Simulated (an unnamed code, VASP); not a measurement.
# Cross-check of Cs2SnI6 between VASP and the unnamed code, part 2 of 2

Wanted: the spread between two codes on one cell, functional and k mesh. The cell is taken from a series of runs on this material, whose earlier steps may have relaxed, scaled, displaced or heated it; both programs get it as it stands.

VASP 6.6.1 and the unnamed code.

So far: The starting structure; VASP: G0W0 gap, PBE.

## Step 3: unnamed code: G0W0 gap, PBE

Level of this step: the unnamed code beside VASP: G0W0 on Kohn-Sham DFT, plane waves, PBE (unnamed code).

The unnamed code runs on its default PAW (the set named soft_2) files.

The same cell, functional and mesh now go to the unnamed code, which takes its cutoff from its data sets.

input.yaml reads:

```yaml
crystal:
  lattice:
    - [0.0, 6.0195034004, 6.0195034004]
    - [6.0195034004, 0.0, 6.0195034004]
    - [6.0195034004, 6.0195034004, 0.0]
  atoms:
    - { symbol: Cs, position: [0.25, 0.25, 0.25] }
    - { symbol: Cs, position: [0.75, 0.75, 0.75] }
    - { symbol: Sn, position: [0.0, 0.0, 0.0] }
    - { symbol: I, position: [0.7582177048, 0.2417822952, 0.2417822952] }
    - { symbol: I, position: [0.2417822952, 0.7582177048, 0.2417822952] }
    - { symbol: I, position: [0.2417822952, 0.7582177048, 0.7582177048] }
    - { symbol: I, position: [0.7582177048, 0.2417822952, 0.7582177048] }
    - { symbol: I, position: [0.2417822952, 0.2417822952, 0.7582177048] }
    - { symbol: I, position: [0.7582177048, 0.7582177048, 0.2417822952] }
kpoints:
  mp_grid: { grid: [2, 2, 2] }
hamiltonian:
  xc: pbe
scf:
  occupations: { method: fixed }
gw:
  n_empty_bands: 531
  ecut_chi: 66
  qp_bands: [v3, c3]
  qp_kpoints: band_edges
  screening: { model: contour_deformation }
```

Started as:

```console
> dft run input.yaml --threads 3 --pin off --max-ram 92160MiB --backend cuda --events-out ev --progress --plain --runs-dir out --devices 1 --max-vram 13GiB
```

Numbers of over 12 decimals in the logs are rounded to 6 here.

Log:

```text
GPUs: using 1 of 1 available (devices: 1).
Engine: dft, x86_64-unknown-linux-gnu
Pseudopotentials: kind: paw
Pseudopotential: Cs, paw, valence charge 9, recommended cutoff 420 eV (normal), Cs.paw
Pseudopotential: Sn, paw, valence charge 14, recommended cutoff 420 eV (normal), Sn.paw
Pseudopotential: I, paw, valence charge 17, recommended cutoff 420 eV (normal), I.paw
Functional definition: PBE
  parameter kappa = 0.804
  parameter beta = 0.066725
  exchange = pbe_x(kappa = kappa, mu = beta*pi^2/3)
  correlation = pbe_c(beta = beta)
device memory: the entry about to start is reckoned to put 5.0 GiB on a device that reports 56.7 GiB free (of which the cap on the GPU budget leaves the run 13.0 GiB)
GPU FFT provider: cuFFT
GPU libraries: cuBLAS 13.8.2, cuFFT 12.4.0, cuSOLVER 12.3.4
Crystal: 9 atoms, lattice volume = 436.226 Å³
Basis set: ecut = 420 eV, 8609 PW (Γ)
Bands: 81, of which v1, the nominal top of the filled ones, is band 67 counted from 1 (66 counted from 0)
Symmetry: 48 space group operations
Space group: Fm-3m (ITA 225), of the structure as read, at distance tolerance 7.6e-5 Å
k-points: 3 of 8
Non-local potential: Cs, projectors of the file, l = 0: 3, l = 1: 2, l = 2: 2, l = 3: 2
Non-local potential: Sn, projectors of the file, l = 0: 2, l = 1: 2, l = 2: 2, l = 3: 2
Non-local potential: I, projectors of the file, l = 0: 2, l = 1: 2, l = 2: 2, l = 3: 2
PAW form: soft (Blöchl's): semilocal exchange-correlation on the pseudo side does not see the compensation charge
PAW one-centre angular grid: Cs, 194 points (default); XC on 64 Gauss nodes
PAW one-centre angular grid: Sn, 590 points (default); XC on 64 Gauss nodes
PAW one-centre angular grid: I, 590 points (default); XC on 64 Gauss nodes
Initial density: superposition of atomic densities (neutral atoms: chi_scale 0, normalization atom), corrected by the library's trained network
Initial wavefunctions: pseudopotential atomic-orbital guess
GPU buffer pool allocated for 216000 grid points (all kernels)
GPU transforms: local potential and band sums: pruned to the plane-wave sphere, on 60×60×60
Functional: x = pbe(κ = 0.804, μ = 0.219515), c = pbe(β = 0.066725)
SCF iter   1: F=—  HF=-62451.406607 eV  |F-HF|=—  |Δ(HF+E_count)|=         —  Δρ=8.60e-4  dr2=4.67e-3  ethr=1.77e-3  ⟨swp⟩=5.7  Hψ=818  notcnv=0  defer=35
preconditioner: auto → Resta (q_TF=auto, 2.241 Å⁻¹)  ε∞=2.9  [insulator: Δε(μ)=0.263 eV  Ē_g=9.965 eV  n_scr=64 (ndim 8)  ℏωp=13.8 eV  f_vac=0.111  ε∞_Penn≈2.9]
SCF iter   2: F=—  HF=-62451.404971 eV  |F-HF|=—  |Δ(HF+E_count)|=   1.64e-3  Δρ=4.12e-4  dr2=1.44e-3  ethr=3.49e-6  ⟨swp⟩=3.0  Hψ=612  notcnv=0  defer=35
SCF iter   3: F=—  HF=-62451.405265 eV  |F-HF|=—  |Δ(HF+E_count)|=   2.94e-4  Δρ=2.14e-4  dr2=3.71e-4  ethr=1.08e-6  ⟨swp⟩=2.0  Hψ=276  notcnv=0  defer=33
SCF iter   4: F=—  HF=-62451.405514 eV  |F-HF|=—  |Δ(HF+E_count)|=   2.49e-4  Δρ=6.47e-5  dr2=3.06e-5  ethr=2.77e-7  ⟨swp⟩=2.0  Hψ=315  notcnv=0  defer=33
SCF iter   5: F=—  HF=-62451.405533 eV  |F-HF|=—  |Δ(HF+E_count)|=   1.88e-5  Δρ=2.65e-5  dr2=5.05e-6  ethr=2.28e-8  ⟨swp⟩=2.0  Hψ=413  notcnv=0  defer=31
SCF iter   6: F=—  HF=-62451.405536 eV  |F-HF|=—  |Δ(HF+E_count)|=   3.00e-6  Δρ=5.75e-6  dr2=3.25e-7  ethr=3.77e-9  ⟨swp⟩=2.0  Hψ=417  notcnv=0  defer=31
SCF iter   7: F=-62451.405537 eV  HF=-62451.405537 eV  |F-HF|=1.53e-8  |Δ(HF+E_count)|=   3.53e-7  Δρ=2.70e-6  dr2=4.00e-8  ethr=7.46e-11  ⟨swp⟩=18.7  Hψ=1478  notcnv=0
SCF 1 converged in 7 iterations: F = -62451.405537 eV  dr2 = 4.00e-8
  greatest PAW one-centre occupation: 0.999 electrons in one spin orbital (limit 2), on the I atom at site 5 (counted from 0), in its partial waves of l = 2
device memory: the entry about to start is reckoned to put 6.0 GiB (of the 6.1 GiB reckoned in all, the device holds 0.2 GiB already) on a device that reports 63.5 GiB free (of which the cap on the GPU budget leaves the run 12.9 GiB)
NSCF: frozen V_eff on 3 k-points
the band table was solved once the SCF had ended and its energy, with any forces and stress, was formed, with the checks that follow a solve (1136 applications of the Hamiltonian). They found nothing against the state; the energy, forces and stress were not computed again (output.eigenvalues in the input reference)
device memory: the entry about to start is reckoned to put 6.5 GiB on a device that reports 64.2 GiB free (of which the cap on the GPU budget leaves the run 13.0 GiB)
NSCF: frozen V_eff on 3 k-points
G₀W₀ screening: q 1/3
[... further progress lines ...]
device memory: the entry about to start is reckoned to put 1.4 GiB on a device that reports 56.5 GiB free (of which the cap on the GPU budget leaves the run 13.0 GiB)
NSCF: frozen V_eff on 1 k-points
device memory: the entry about to start is reckoned to put 1.4 GiB on a device that reports 58.7 GiB free (of which the cap on the GPU budget leaves the run 13.0 GiB)
NSCF: frozen V_eff on 1 k-points
SCF converged after 7 iterations
Free energy (F): -62451.405537 eV
Harris-Foulkes:  -62451.405537 eV  (|F-HF|=1.53e-8)
Internal energy: -62451.405537 eV  (E = F + TS)
E sigma→0 (E₀):  -62451.405537 eV
Fermi energy:    3.583728 eV
--- Per-component energies (eV) ---
  E_band       = -2710.016117
  E_kinetic    = 1601.614046
  E_local      = -16234.170689  (includes V_loc(G=0)·N_el)
  E_nonlocal   = -515.751709
  E_hartree    = 8228.804501
  E_xc         = -1496.375963
  E_vxc        = -1116.411343  (∫ρ·V_xc dr)
  E_paw        = -43171.662822  (= ΣΔE_a)
  E_vpaw       = -2902.918066  (= ΣTr[D̂ρ^β])
  E_aug_tail   = -0.000086  (compensation charges beyond the density's cutoff)
  E_ewald      = -10863.862813
  E_smearing   = -0.000000  (= −TS)
  E_closure    = -0.000000  (closes the sum)
  Σ components = -62451.405537   (vs F -62451.405537, Δ=0.00e0)
--- Band table (eV) ---
  k-point 0: bands = [... 63 lower, 3.1414, 3.5837, 3.5837, 3.5837, 3.8262, 7.5970, 7.5970, 7.5970, ... 10 higher]
  k-point 1: bands = [... 63 lower, 3.1592, 3.3007, 3.3318, 3.3318, 4.6100, 7.1297, 8.4980, 8.4980, ... 10 higher]
  k-point 2: bands = [... 63 lower, 2.9656, 2.9750, 2.9750, 3.5630, 4.8633, 8.0368, 8.0368, 8.2296, ... 10 higher]
--- G₀W₀: contour deformation, 8 samples at zero and on the imaginary axis and 2 off it, 8 q-points, 531 empty bands' worth ---
  eigenvalues of the whole cell's RPA ε∞ on this k-mesh (on a slab, of 1 + 4πα/V) = 7.6346, 7.6346, 7.6346; static W/v taken at q = 0 is 0.130983
  bands read: the sum over 598 bands ends inside a degenerate multiplet in 1 slot, whose members it reads at an even weight; the widest, k=0: bands 598 to 600 (counted from 1) at 1/3 each
  gw.qp_kpoints: band_edges: 3 of 3 stored k-points solved, in 1 pass; an edge of the gap read off the rows below is read off those points alone
  `?` marks the rows in doubt; gw_qp.tsv's column doubts and the gw_qp event give each row's grounds
    ik  band        ε_KS         Σx   Σc(E_QP)       V_xc       Z   E_QP_lin       E_QP  E_QP is
     0    65      3.5837   -17.7344     2.5004   -14.6746  0.6680     2.9371     3.0245  root
     0    66      3.5837   -17.7344     2.5004   -14.6746  0.6680     2.9371     3.0245  root
     0    67      3.5837   -17.7344     2.5004   -14.6746  0.6680     2.9371     3.0245  root
     0    68      3.8262   -10.4408    -2.4892   -13.3157  0.6825     4.2388     4.2119  root
     0    69      7.5970    -7.5439    -3.7413   -11.7435  0.6921     8.1032     8.0553  root
     0    70      7.5970    -7.5439    -3.7413   -11.7435  0.6921     8.1032     8.0553  root
     1    65      3.3007   -17.3929     2.5906   -14.2200  0.6610     2.6207     2.7184  root ?
     1    66      3.3318   -17.4317     2.3903   -14.5095  0.6614     2.7269     2.8000  root
     1    67      3.3318   -17.4317     2.3903   -14.5095  0.6614     2.7269     2.8000  root
     1    68      4.6100   -11.3284    -2.7169   -14.5255  0.6823     5.1419     5.0901  root
     1    69      7.1297    -7.1122    -3.6201   -11.1159  0.6963     7.5431     7.5132  root
     1    70      8.4980    -9.0068    -4.1886   -13.7645  0.6676     9.1614     9.0670  root ?
     2    65      2.9750   -17.0551     2.5476   -13.9459  0.6533     2.3263     2.4135  root ?
     2    66      2.9750   -17.0551     2.5476   -13.9459  0.6533     2.3263     2.4135  root ?
     2    67      3.5630   -17.6635     2.4944   -14.6092  0.6678     2.9155     3.0032  root
     2    68      4.8633   -11.7394    -2.8001   -15.0529  0.6802     5.4410     5.3768  root
     2    69      8.0368    -8.1518    -3.9649   -12.6217  0.6784     8.6065     8.5417  root
     2    70      8.0368    -8.1518    -3.9649   -12.6217  0.6784     8.6065     8.5417  root
```

Run time: 12 s. Hardware: 1 × NVIDIA H100 80GB HBM3 (shared by up to 6 runs) with 3 threads of AMD EPYC 7R13 (Zen 3), shared host; peak memory 1.8 GiB.

## Step 4: Comparison

Known differences besides the potentials themselves: fixed occupations in the unnamed code, narrow Gaussian smearing in VASP; the data sets hold 134 valence electrons in the unnamed code (on its default PAW (the set named soft_2) files) and 74 in VASP; the cutoff is 420 eV in the unnamed code and 300 eV in VASP; VASP leaves aspherical gradient terms in its spheres out (LASPH is not set), the unnamed code keeps them; the unnamed code integrates over frequency by contour deformation, VASP on a grid of NOMEGA points; the unnamed code's G0W0 levels solve the quasiparticle equation, VASP's are linearised. Total energies have different zeros and are not compared.

Compared:

```csv
quantity,unnamed code,VASP,difference
G0W0 gap on the mesh (eV),1.19,1.45,-0.26
Kohn-Sham gap under it (eV),0.24,0.24,+0.01
```

VASP's log warns that its frequency grid doesn't suit quasiparticle energies on this mesh.

## Step 5: Outcome

| Quantity | Value |
| --- | --- |
| difference in G0W0 gap on the mesh (G0W0 gap, PBE) | -0.26 eV |

In words: The difference in G0W0 gap on the mesh is -0.26 eV (G0W0 gap, PBE). The data sets hold unlike numbers of valence electrons (134 in the unnamed code and 74 in VASP), so part of the differences may come from the potentials. What causes the difference of the G0W0 gap, PBE pair stays open here. How closely two codes agree says nothing of how well the functional describes the real material.

## A fault in the set-up: too few frequencies

The main run discussed here is shown in an earlier part, not in this one.

One thing was left open. The log of VASP's G0W0 run says:

```text
 -----------------------------------------------------------------------------
|                                                                             |
|           W    W    AA    RRRRR   N    N  II  N    N   GGGG   !!!           |
|           W    W   A  A   R    R  NN   N  II  NN   N  G    G  !!!           |
|           W    W  A    A  R    R  N N  N  II  N N  N  G       !!!           |
|           W WW W  AAAAAA  RRRRR   N  N N  II  N  N N  G  GGG   !            |
|           WW  WW  A    A  R   R   N   NN  II  N   NN  G    G                |
|           W    W  A    A  R    R  N    N  II  N    N   GGGG   !!!           |
|                                                                             |
|     Automatic setting of frequency mesh for GW failed. Frequency mesh       |
|     properly not suitable for determining QP energies. Consider             |
|     increasing number of kpoints.                                           |
|                                                                             |
 -----------------------------------------------------------------------------
```

NOMEGA = 64 has to cover frequencies up to 181 eV, and near 10 eV its points are 0.40 eV apart. Its first step, 0.24 eV, is too large beside a starting gap of 0.24 eV. The warning suggests more k points, but the grid itself can be refined on the same mesh. Unless CSHIFT is set, fewer frequencies also mean a wider broadening of the response, and a wide broadening shifts the quasiparticle levels.

The cure is more frequencies, with the end of the grid's dense part (OMEGAMAX) set by hand. CSHIFT is fixed as well, or the broadening would change with every grid. After a fresh ground state and empty bands, the GW step runs with these changes:

```diff
-NOMEGA = 64
+NOMEGA = 384
+MAXMEM = 1400
+OMEGAMAX = 30
+CSHIFT = 0.2
```

MAXMEM only caps each rank's memory. Started by `mpirun -np 8 vasp_std`, it gives these band edges in OUTCAR:

```text
 k-point   1 :       0.0000    0.0000    0.0000
  band No.  KS-energies  QP-energies   sigma(KS)   V_xc(KS)     V^pw_x(r,r')   Z            occupation Imag(sigma)
    ...
     37       1.2584       0.5930     -12.2676     -11.2899     -14.3505       0.6806       2.0000       0.0842
     38       1.4948       1.9378      -9.5571     -10.1972      -7.3300       0.6920       0.0000      -0.0592
```

The series that tests it:

| run | NOMEGA | OMEGAMAX (eV) | CSHIFT (eV) | spacing near 10 eV (eV) | grid warning | gap (eV) |
| --- | --- | --- | --- | --- | --- | --- |
| first run | 64 | default | default | 0.40 | yes | 1.446 |
| the same again | 64 | default | default | 0.40 | yes | 1.446 |
| test | 192 | 30 | 0.4 | 0.12 | yes | 1.475 |
| test | 192 | 30 | 0.2 | 0.12 | yes | 1.338 |
| rerun | 384 | 30 | 0.2 | 0.09 | no | 1.345 |
| test | 384 | 30 | 0.1 | 0.09 | no | 1.299 |

Doubling the grid from 192 to 384 points moves the gap by 7 meV, and the warning is gone. Halving the broadening from 0.4 to 0.2 eV moves it by 137 meV, and halving it again by 46 meV. So the frequency integration is still uncertain by about 0.10 eV. The first run was on 1 × NVIDIA H100 80GB HBM3 (shared with other runs) with 1 MPI rank × 3 threads of AMD EPYC 7R13 (Zen 3), shared host. The new runs used another build of VASP 6.6.1, on 8 MPI ranks of AMD EPYC (Zen 4) in a virtual machine, shared host.

The quasiparticle gap on this mesh is 1.34 eV, not 1.45 eV: the first grid put it 0.10 eV (8 %) too high. The GW correction to the starting gap is +1.11 eV in place of +1.21 eV. Any other number that rests on VASP's first quasiparticle levels is still that of the coarse grid. The reruns keep the bands, response cutoff and k mesh of the first, so they say nothing about convergence in those.

Beside the unnamed code, whose run is unchanged:

| quantity (eV) | unnamed code | VASP, first | VASP, rerun | difference, first | difference, rerun |
| --- | --- | --- | --- | --- | --- |
| G0W0 gap | 1.19 | 1.45 | 1.34 | -0.26 | -0.16 |

The two programs' G0W0 gaps were 0.26 eV apart, and now are 0.16 eV apart. Part of the first difference came from VASP's frequency grid.

[Lines on the potential files, build, host, timing and source positions are cut from VASP's logs without a mark.]

[Logs are printed without paths, hosts, clocks, repeated set-up lines and the standing remarks that a program may print on its own settings, such as how far it seeks lower states.]

[Hosts, paths, dates, database ids (printed as entryN), source tags and the programs' standing remarks are cut or masked in the printed files.]

[VASP runs that did not converge can be left out without a line of their own.]
